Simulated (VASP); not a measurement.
Here is a VASP 6.6.1 calculation.

Contents of INCAR:

```
PREC = Accurate
ENCUT = 600
EDIFF = 1E-7
ISMEAR = 0
SIGMA = 0.1
LREAL = False
LASPH = True
NELM = 200
ALGO = Normal
ISIF = 3
LWAVE = False
LCHARG = False
GGA = PE
IBRION = 2
NSW = 90
EDIFFG = -0.04
GGA_COMPAT = False
NELMIN = 4
LMAXMIX = 6
```

KPOINTS

```
Automatic mesh
0
Gamma
  4 4 4
```

The input POSCAR:

```
Er3O
1.0
    4.4373046300      0.0000000000      0.0000000000
    0.0000000000      4.4373046300      0.0000000000
    0.0000000000      0.0000000000      4.4373046300
Er O
3 1
Direct
    0.0000000000      0.5000000000      0.5000000000
    0.5000000000      0.0000000000      0.5000000000
    0.5000000000      0.5000000000      0.0000000000
    0.0000000000      0.0000000000      0.0000000000
```

Potentials or basis: VASP PAW PBE potentials, release 64 (Er_3, O), 4f in core.

The run is started by

```console
$ cat potpaw_PBE.64/Er_3/POTCAR potpaw_PBE.64/O/POTCAR > POTCAR
$ mpirun -np 1 vasp_std > vasp.out
```

Task: Predict the relaxed volume.

Result: 23.72 Å³/atom.

Task: Predict the space group after relaxing (to 0.1 Å).

Result: Pm-3m (No. 221).

Task: Estimate the relaxed cell.

Result: a = 4.561 Å, b = 4.561 Å, c = 4.561 Å, α = 90.00°, β = 90.00°, γ = 90.00°.

Final structure:
```
Er O
1.0
     4.56067    0.00000    0.00000
     0.00000    4.56067    0.00000
     0.00000    0.00000    4.56067
Er O
3 1
Direct
  0.00000 0.50000 0.50000
  0.50000 0.00000 0.50000
  0.50000 0.50000 0.00000
  0.00000 0.00000 0.00000
```

Caveat: the highest band isn't always empty, so the run may have too few bands; spin-orbit coupling is left out, which moves the levels of the heavy elements; the 4f electrons are frozen in the core, so they carry no moment and show no levels; the run has no spin polarisation. Spin polarisation is off, so any magnetic state and its effect on volume and gap are missing.

Time and hardware: the PBE cell relaxation behind this (4 atoms in its input) took 58 s of wall time on one MPI rank of Intel Xeon Platinum 8488C (Sapphire Rapids). The host was shared with other jobs, which can slow a run.

A closer look at the VASP input:

There is a warning in the output of the VASP run above:

```
Your highest band is occupied at some k-points! Unless you are
performing a calculation for an insulator or semiconductor, without
unoccupied bands, you have included TOO FEW BANDS!! Please increase
the parameter NBANDS in file INCAR to ensure that the highest band
is unoccupied at all k-points. It is always recommended to include
a few unoccupied bands to accelerate the convergence of
molecular-dynamics runs (even for insulators or semiconductors),
since the presence of unoccupied bands improves wavefunction
prediction and helps to suppress 'band-crossings'.
```

With 20 bands the highest one wasn't always empty. A run without an empty band can't tell whether further states should be occupied, and if they should, its results are off.

The run was repeated with this line in the INCAR, all else as before:

```
NBANDS = 28
```

The warning no longer appears.

|  | first run | second run |
| --- | --- | --- |
| relaxed volume per atom (Å³) | 23.72 | 23.72 |
| relaxed length of the first cell vector (Å) | 4.561 | 4.561 |

Here the values hardly move, which could only be known by checking.

Both runs used VASP 6.6.1, the later one in a build with local bug fixes that don't change this comparison. The second took 91 s on one core of an Intel Xeon Platinum 8375C, on a shared host.
